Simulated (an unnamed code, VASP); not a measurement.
## Cross-check of Bi2Se3 between VASP and the unnamed code

One calculation is typed for both programs; each brings its own data sets. How far apart do they land? Valence electrons are named where the data sets of a main pair hold unlike numbers.

Calculated with the unnamed code; plane waves, with VASP 6.6.1 beside it; PBE.

**1. Set-up**

It takes space group R-3m (No. 166, trigonal). The conventional cell has a = 4.191 Å, b = 4.191 Å, c = 29.929 Å, α = 90.00°, β = 90.00°, γ = 120.00°. Bi has 6 Se at 2.89 to 3.11 Å nearest. Se has 6 Bi at 3.11 Å nearest. Nearest to Se lie 3 Bi at 2.89 Å. Farther neighbours and most contacts between anions are not listed.

Coordinates:

```cif
data_structure
_symmetry_space_group_name_H-M 'R-3m:H'
_symmetry_Int_Tables_number 166
_cell_length_a 4.1914
_cell_length_b 4.1914
_cell_length_c 29.9287
_cell_angle_alpha 90.000
_cell_angle_beta 90.000
_cell_angle_gamma 120.000
_cell_volume 455.33
loop_
_atom_site_label
_atom_site_type_symbol
_atom_site_symmetry_multiplicity
_atom_site_Wyckoff_symbol
_atom_site_fract_x
_atom_site_fract_y
_atom_site_fract_z
_atom_site_occupancy
Bi1 Bi 6 c 0.66667 0.33333 0.73177 1
Se1 Se 3 a 0.00000 0.00000 0.00000 1
Se2 Se 6 c 0.33333 0.66667 0.88238 1
```

**2. VASP: G0W0 gap, PBE**

Quasiparticle shifts depend on high empty states and on the cores, so they are the hardest test of two PAW sets.

Lines of VASP's logs that name or quote its potential files are left out.

The run reads the wave functions of an earlier VASP run, which isn't shown here.

File INCAR:

```
SYSTEM = Bi2Se3
PREC = Accurate
ENCUT = 300
ISMEAR = 0
SIGMA = 0.01
LREAL = .FALSE.
GGA = PE
NBANDS = 768
ALGO = EVGW0
NELMGW = 1
ENCUTGW = 170
NOMEGA = 48
PRECFOCK = Fast
NBANDSGW = 40
LWAVE = .FALSE.
LCHARG = .FALSE.
```

File POSCAR:

```
Bi2Se3
1.0
    2.0956832629      1.2099432960      9.9762290674
   -2.0956832629      1.2099432960      9.9762290674
    0.0000000000     -2.4198865920      9.9762290674
Bi Se
2 3
Direct
    0.3984350000      0.3984350000      0.3984350000
    0.6015650000      0.6015650000      0.6015650000
    0.0000000000      0.0000000000      0.0000000000
    0.2157150000      0.2157150000      0.2157150000
    0.7842850000      0.7842850000      0.7842850000
```

File KPOINTS:

```
Automatic mesh
0
Gamma
4 4 4
0 0 0
```

PAW data sets: Bi_d_GW and Se_GW (PBE family, release 64).

Started as:

```sh
$ mpirun -np 8 vasp_std
```

Numbers of over 12 decimals in the logs are rounded to 6 here.

Log:

```text
[banner, memory and clock lines left out]
running    8 mpi-ranks, on    1 nodes
 distrk:  each k-point on    8 cores,    1 groups
 distr:  one band on    1 cores,    8 groups

 POSCAR found type information on POSCAR BiSe
 POSCAR found :  2 types and       5 ions
|                                                                             |
|           W    W    AA    RRRRR   N    N  II  N    N   GGGG   !!!           |
|           W    W   A  A   R    R  NN   N  II  NN   N  G    G  !!!           |
|           W    W  A    A  R    R  N N  N  II  N N  N  G       !!!           |
|           W WW W  AAAAAA  RRRRR   N  N N  II  N  N N  G  GGG   !            |
|           WW  WW  A    A  R   R   N   NN  II  N   NN  G    G                |
|           W    W  A    A  R    R  N    N  II  N    N   GGGG   !!!           |
|                                                                             |
|     For optimal performance we recommend to set                             |
|       NCORE = 2 up to number-of-cores-per-socket                            |
|     NCORE specifies how many cores store one orbital (NPAR=cpu/NCORE).      |
|     This setting can greatly improve the performance of VASP for DFT.       |
|     The default, NCORE=1 might be grossly inefficient on modern             |
|     multi-core architectures or massively parallel machines. Do your [...]  |
|     Unfortunately you need to use the default for GW and RPA                |
|     calculations (for HF NCORE is supported but not extensively tested      |
|     yet).                                                                   |
|                                                                             |

|                                                                             |
|           W    W    AA    RRRRR   N    N  II  N    N   GGGG   !!!           |
|           W    W   A  A   R    R  NN   N  II  NN   N  G    G  !!!           |
|           W    W  A    A  R    R  N N  N  II  N N  N  G       !!!           |
|           W WW W  AAAAAA  RRRRR   N  N N  II  N  N N  G  GGG   !            |
|           WW  WW  A    A  R   R   N   NN  II  N   NN  G    G                |
|           W    W  A    A  R    R  N    N  II  N    N   GGGG   !!!           |
|                                                                             |
|     The default for ENCUTGWSOFT is different in this version of VASP.       |
|     please manually set ENCUTGWSOFT =170 in the INCAR file.                 |
|                                                                             |

 LDA part: xc-table for (Slater+PW92), standard interpolation
 found WAVECAR, reading the header
 POSCAR, INCAR and KPOINTS ok, starting setup
 FFT: planning ... GRIDC
 FFT: planning ... GRID_SOFT
 FFT: planning ... GRID
 reading WAVECAR
 the WAVECAR file was read successfully
 initial charge from wavefunction

 The Fermi energy was updated, please check that it is located mid-gap
 values below the HOMO (VB) or above the LUMO (CB) will cause erroneous energies
 E-fermi :   2.6875

 calculate exact exchange contribution
 the WAVEDER file was read successfully
|                                                                             |
|           W    W    AA    RRRRR   N    N  II  N    N   GGGG   !!!           |
|           W    W   A  A   R    R  NN   N  II  NN   N  G    G  !!!           |
|           W    W  A    A  R    R  N N  N  II  N N  N  G       !!!           |
|           W WW W  AAAAAA  RRRRR   N  N N  II  N  N N  G  GGG   !            |
|           WW  WW  A    A  R   R   N   NN  II  N   NN  G    G                |
|           W    W  A    A  R    R  N    N  II  N    N   GGGG   !!!           |
|                                                                             |
|     Automatic setting of frequency mesh for GW failed. Frequency mesh       |
|     properly not suitable for determining QP energies. Consider             |
|     increasing number of kpoints.                                           |
|                                                                             |

energies w=
    0.000    0.000    2.208    0.000    4.407    0.000    6.589    0.000
    8.748    0.000   10.878    0.000   12.975    0.000   15.036    0.000
   17.060    0.000   19.048    0.000   21.001    0.000   22.922    0.000
   24.815    0.000   26.684    0.000   28.535    0.000   30.372    0.000
   32.204    0.000   34.035    0.000   35.873    0.000   37.727    0.000
   39.603    0.000   41.512    0.000   43.464    0.000   45.468    0.000
   47.538    0.000   49.687    0.000   51.931    0.000   54.289    0.000
   56.780    0.000   59.431    0.000   62.271    0.000   65.336    0.000
   68.669    0.000   72.323    0.000   76.366    0.000   80.882    0.000
   85.979    0.000   91.799    0.000   98.528    0.000  106.422    0.000
  115.836    0.000  127.275    0.000  141.491    0.000  159.649    0.000
  183.650    0.000  216.823    0.000  265.585    0.000  344.084    0.000
 responsefunction array rank=     784
 LDA part: xc-table for (Slater+PW92), standard interpolation

 allocating   6 responsefunctions rank=   784
 shmem allocating  48 responsefunctions rank=   784
 response function shared by NCSHMEM nodes    1
 Doing            6  frequencies on each core in blocks of           48
NQ=   1    0.0000    0.0000    0.0000,
|.........|.........|.........|.........|.........|.........|.........|.........
 performed       3268000 updates of chi_q(r,r)
 total number of BLAS operations      16029.07 Gflops
NQ=   2    0.2500   -0.0000    0.0000,
|.........|.........|.........|.........|.........|.........|.........|.........
 performed       8809000 updates of chi_q(r,r)
 total number of BLAS operations      42244.70 Gflops
NQ=   3    0.5000   -0.0000    0.0000,
|.........|.........|.........|.........|.........|.........|.........|.........
 performed      12998000 updates of chi_q(r,r)
 total number of BLAS operations      61401.20 Gflops
NQ=   4    0.2500    0.2500    0.0000,
|.........|.........|.........|.........|.........|.........|.........|.........
 performed      18539000 updates of chi_q(r,r)
 total number of BLAS operations      87548.69 Gflops
NQ=   5    0.5000    0.2500    0.0000,
|.........|.........|.........|.........|.........|.........|.........|.........
 performed      24940000 updates of chi_q(r,r)
 total number of BLAS operations     117051.11 Gflops
NQ=   6   -0.2500    0.2500    0.0000,
|.........|.........|.........|.........|.........|.........|.........|.........
 performed      30419000 updates of chi_q(r,r)
 total number of BLAS operations     142506.25 Gflops
NQ=   7    0.5000    0.5000    0.0000,
|.........|.........|.........|.........|.........|.........|.........|.........
 performed      34608000 updates of chi_q(r,r)
 total number of BLAS operations     161968.02 Gflops
NQ=   8    0.2500    0.2500    0.2500,
|.........|.........|.........|.........|.........|.........|.........|.........
 performed      38490000 updates of chi_q(r,r)
 total number of BLAS operations     180575.31 Gflops
NQ=   9    0.5000    0.2500    0.2500,
|.........|.........|.........|.........|.........|.........|.........|.........
 performed      44031000 updates of chi_q(r,r)
 total number of BLAS operations     206859.16 Gflops
NQ=  10   -0.2500    0.2500    0.2500,
|.........|.........|.........|.........|.........|.........|.........|.........
 performed      49572000 updates of chi_q(r,r)
 total number of BLAS operations     232062.05 Gflops
NQ=  11    0.5000    0.5000    0.2500,
|.........|.........|.........|.........|.........|.........|.........|.........
 performed      55113000 updates of chi_q(r,r)
 total number of BLAS operations     258825.96 Gflops
NQ=  12   -0.2500    0.5000    0.2500,
|.........|.........|.........|.........|.........|.........|.........|.........
 performed      61145000 updates of chi_q(r,r)
 total number of BLAS operations     287441.20 Gflops
NQ=  13    0.5000    0.5000    0.5000,
|.........|.........|.........|.........|.........|.........|.........|.........
 performed      64413000 updates of chi_q(r,r)
 total number of BLAS operations     303023.06 Gflops
 resolving degeneracies of screened two electron integrals

 calculate QP shifts <psi_nk| G(iteration)W_0 |psi_nk>: iteration 1
 entering main loop
```

Parts of OUTCAR (step 2):

```text
ion  position               nearest neighbor table
   1  0.398  0.398  0.398-   5 2.89   5 2.89   5 2.89
   2  0.602  0.602  0.602-   4 2.89   4 2.89   4 2.89
   3  0.000  0.000  0.000-
   4  0.216  0.216  0.216-   2 2.89   2 2.89   2 2.89
   5  0.784  0.784  0.784-   1 2.89   1 2.89   1 2.89

  LATTYP: Found a trigonal (rhomboedric) cell.
 ALAT       =    10.2655247076
 COS(alpha) =     0.9166474328

 Subroutine GETGRP returns: Found 12 space group operations
 (whereof 12 operations were pure point group operations)

The static configuration has the point symmetry D_3d.

 Found     13 irreducible k-points:

   k-points           NKPTS =     13   k-points in BZ     NKDIM =     64   number of bands    NBANDS=    768

   dimension x,y,z NGX =    60 NGY =   60 NGZ =   60
   dimension x,y,z NGXF=   120 NGYF=  120 NGZF=  120

   ENCUT  =  300.0 eV  22.05 Ry    4.70 a.u.  14.50 14.50 14.50*2*pi/ulx,y,z

   NELECT =      52.0000    total number of electrons

  energy-cutoff  :      300.00
  volume of cell :      151.78
      direct lattice vectors                 reciprocal lattice vectors
     2.095683263  1.209943296  9.976229067     0.238585672  0.137747502  0.033412759
    -2.095683263  1.209943296  9.976229067    -0.238585672  0.137747502  0.033412759
     0.000000000 -2.419886592  9.976229067     0.000000000 -0.275495004  0.033412759

 k-points in reciprocal lattice and weights: Automatic mesh
   0.00000000  0.00000000  0.00000000       0.016
   0.25000000 -0.00000000  0.00000000       0.094
   0.50000000 -0.00000000  0.00000000       0.047
   0.25000000  0.25000000  0.00000000       0.094
   0.50000000  0.25000000  0.00000000       0.188
  -0.25000000  0.25000000  0.00000000       0.094
   0.50000000  0.50000000  0.00000000       0.047
   0.25000000  0.25000000  0.25000000       0.031
   0.50000000  0.25000000  0.25000000       0.094
  -0.25000000  0.25000000  0.25000000       0.094
   0.50000000  0.50000000  0.25000000       0.094
  -0.25000000  0.50000000  0.25000000       0.094
   0.50000000  0.50000000  0.50000000       0.016

 E-fermi :   2.6875

 QP shifts <psi_nk| G(iteration)W_0 |psi_nk>: iteration 1
 for sc-GW calculations column KS-energies equals QP-energies in previous step
 and V_xc(KS)=  KS-energies - (<T + V_ion + V_H > + <T+V_H+V_ion>^1  + <V_x>^1)
 k-point   1 :       0.0000    0.0000    0.0000
  band No.  KS-energies  QP-energies   sigma(KS)   V_xc(KS)     V^pw_x(r,r')   Z            occupation Imag(sigma)
    ...
     23       1.0084      -0.0692     -13.0868     -11.7661     -14.1436       0.8159       2.0000       0.6139
     24       1.5308       0.5130     -13.0991     -11.8452     -14.0795       0.8118       2.0000       0.5643
     25       1.5308       0.5130     -13.0991     -11.8452     -14.0795       0.8118       2.0000       0.5643
     26       2.4696       1.7196     -13.0211     -12.0994     -13.1374       0.8137       2.0000       0.3578
     27       2.9054       3.1738      -9.9033     -10.2241      -7.2614       0.8363       0.0000      -0.4031
     28       4.1446       4.5434     -10.4372     -10.9160      -7.5286       0.8329       0.0000      -0.4976
     29       4.1446       4.5434     -10.4372     -10.9160      -7.5286       0.8329       0.0000      -0.4976
     30       4.7434       5.1918     -10.2093     -10.7470      -7.0007       0.8339       0.0000      -0.5811
    ...

 k-point   2 :       0.2500   -0.0000    0.0000
  band No.  KS-energies  QP-energies   sigma(KS)   V_xc(KS)     V^pw_x(r,r')   Z            occupation Imag(sigma)
    ...
     23       1.0070       0.0525     -12.3216     -11.1607     -12.9934       0.8222       2.0000       0.5244
     24       1.4698       0.5046     -12.9473     -11.7610     -13.7516       0.8136       2.0000       0.5351
     25       1.5140       0.4902     -13.1162     -11.8544     -14.1220       0.8114       2.0000       0.5755
     26       2.0958       1.2257     -13.0852     -12.0176     -13.5570       0.8149       2.0000       0.4553
     27       3.8225       4.1738     -10.1284     -10.5498      -7.2753       0.8335       0.0000      -0.4732
     28       4.6277       5.0593     -10.6295     -11.1488      -7.6236       0.8312       0.0000      -0.5250
     29       4.8151       5.2818     -10.7205     -11.2817      -7.6821       0.8315       0.0000      -0.5464
     30       5.3803       5.8987     -10.6345     -11.2578      -7.3509       0.8318       0.0000      -0.6204
    ...

 k-point   3 :       0.5000   -0.0000    0.0000
  band No.  KS-energies  QP-energies   sigma(KS)   V_xc(KS)     V^pw_x(r,r')   Z            occupation Imag(sigma)
    ...
     23      -0.0026      -1.2269     -12.3436     -10.8569     -13.6345       0.8235       2.0000       0.7412
     24       0.8251      -0.2772     -12.4303     -11.0825     -13.5110       0.8178       2.0000       0.6361
     25       1.4675       0.4369     -13.0738     -11.8047     -14.0664       0.8120       2.0000       0.5714
     26       1.9669       1.1058     -12.9143     -11.8588     -13.3129       0.8158       2.0000       0.4355
     27       3.5781       3.8972      -9.9787     -10.3616      -7.2253       0.8334       0.0000      -0.4447
     28       4.7070       5.1391     -10.4837     -11.0034      -7.5282       0.8313       0.0000      -0.5226
     29       5.5481       6.0891     -10.8913     -11.5431      -7.6830       0.8299       0.0000      -0.6136
     30       5.6335       6.1414      -9.9544     -10.5637      -6.5457       0.8335       0.0000      -0.6596
    ...

 k-point   4 :       0.2500    0.2500    0.0000
  band No.  KS-energies  QP-energies   sigma(KS)   V_xc(KS)     V^pw_x(r,r')   Z            occupation Imag(sigma)
    ...
     23       0.8544      -0.1646     -12.5636     -11.3160     -13.5154       0.8167       2.0000       0.5926
     24       1.3558       0.4396     -12.5052     -11.3892     -13.0856       0.8209       2.0000       0.4889
     25       1.4082       0.3683     -13.0082     -11.7277     -14.0626       0.8121       2.0000       0.5916
     26       1.8267       0.9207     -12.7739     -11.6650     -13.3428       0.8170       2.0000       0.4862
     27       4.1246       4.5011     -10.5753     -11.0285      -7.6614       0.8308       0.0000      -0.4934
     28       4.8169       5.2578     -10.7973     -11.3281      -7.7549       0.8307       0.0000      -0.5377
     29       4.8834       5.3532     -10.8636     -11.4291      -7.8301       0.8309       0.0000      -0.5466
     30       5.3795       5.9040     -10.6399     -11.2709      -7.3618       0.8313       0.0000      -0.6204
    ...

[... 4 further parts left out ...]
```

[end of part 1 of 2]

[Lines on the potential files, build, host, timing and source positions are cut from VASP's logs without a mark.]

[Logs are printed without paths, hosts, clocks, repeated set-up lines and the standing remarks that a program may print on its own settings, such as how far it seeks lower states.]

[Hosts, paths, dates, database ids (printed as entryN), source tags and the programs' standing remarks are cut or masked in the printed files.]

[VASP runs that did not converge can be left out without a line of their own.]
